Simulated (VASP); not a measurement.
Pt:

```
Pt
1.0
     2.89377    0.00000    0.00000
    -1.44689    2.50608    0.00000
     0.00000    0.00000    9.33299
Pt
4
Direct
  0.00000 0.00000 0.00000
  0.00000 0.00000 0.50000
  0.33333 0.66667 0.75000
  0.66667 0.33333 0.25000
```

| Quantity | Value |
| --- | --- |
| Program | VASP 6.6.1 |
| Task | relaxation of cell and atoms |
| Functional | PBE |
| Potentials or basis | VASP PAW PBE potentials, release 64 (Pt) |
| Cutoff | 600 eV |
| k mesh | 6 × 6 × 2 |
| Occupations | gaussian, width 0.1 eV |
| Spin | no spin polarisation |

At the start: pressure -15.7 GPa; volume 16.92 Å³/atom.

Question: How do energy, volume and symmetry change on relaxing?

Answer: Over 11 steps the energy falls by 81.0 meV/atom and the volume is 15.63 Å³/atom (-7.6 %); space group P6_3/mmc (No. 194, to 0.05 Å).

Step by step:
| step | energy change (eV) | largest force (eV/Å) | pressure (GPa) | volume (Å³) |
| --- | --- | --- | --- | --- |
| 1 | 0.0000 | 0.0000 | -15.69 | 67.68 |
| 2 | 1.3704 | 0.0000 | 66.41 | 52.70 |
| 3 | -0.2883 | 0.0000 | -0.51 | 62.64 |
| 4 | -0.2889 | 0.0000 | 0.15 | 62.48 |
| 5 | -0.2889 | 0.0000 | 0.56 | 62.38 |
| 6 | -0.3172 | 0.0000 | 0.73 | 62.31 |
| 7 | -0.3198 | 0.0000 | 1.34 | 62.23 |
| 8 | -0.3232 | 0.0000 | 0.97 | 62.27 |
| 9 | -0.3234 | 0.0000 | 1.02 | 62.27 |
| 10 | -0.3195 | 0.0000 | -2.35 | 63.14 |
| 11 | -0.3242 | 0.0000 | 0.04 | 62.52 |

Final structure:
```
CELL_PARAMETERS angstrom
2.77386 0.00000 0.00000
-1.38693 2.40223 0.00000
0.00000 0.00000 9.38235
ATOMIC_POSITIONS crystal
Pt 0.00000 0.00000 0.00000
Pt 0.00000 0.00000 0.50000
Pt 0.33333 0.66667 0.75000
Pt 0.66667 0.33333 0.25000
```

Caveat: the k points lie up to 0.44 Å⁻¹ apart in the final cell.

Run time: the PBE cell relaxation behind this (4 atoms in its input) took 7 min (wall time) on one MPI rank of AMD EPYC 7R13. Command: `mpirun -np 1 vasp_std > vasp.out`. The host was shared, so the time is rough.

Follow-up:

The output of the VASP run above holds a warning:

```
Your highest band is occupied at some k-points! Unless you are
performing a calculation for an insulator or semiconductor, without
unoccupied bands, you have included TOO FEW BANDS!! Please increase
the parameter NBANDS in file INCAR to ensure that the highest band
is unoccupied at all k-points. It is always recommended to include
a few unoccupied bands to accelerate the convergence of
molecular-dynamics runs (even for insulators or semiconductors),
since the presence of unoccupied bands improves wavefunction
prediction and helps to suppress 'band-crossings'.
```

With 24 bands the highest one wasn't always empty. A run without an empty band can't tell whether further states should be occupied, and if they should, its results are off.

The run was repeated with this line in the INCAR, all else as before:

```
NBANDS = 34
```

The warning no longer appears.

|  | first run | second run |
| --- | --- | --- |
| relaxed volume per atom (Å³) | 15.63 | 15.63 |
| relaxed length of the first cell vector (Å) | 2.774 | 2.774 |
| relaxed length of the third cell vector (Å) | 9.382 | 9.382 |

Here the values hardly move, which could only be known by checking.

Both runs used VASP 6.6.1, the later one in a build with local bug fixes. The second took 232 s on one core of an Intel Xeon Platinum 8259CL, on a shared host.
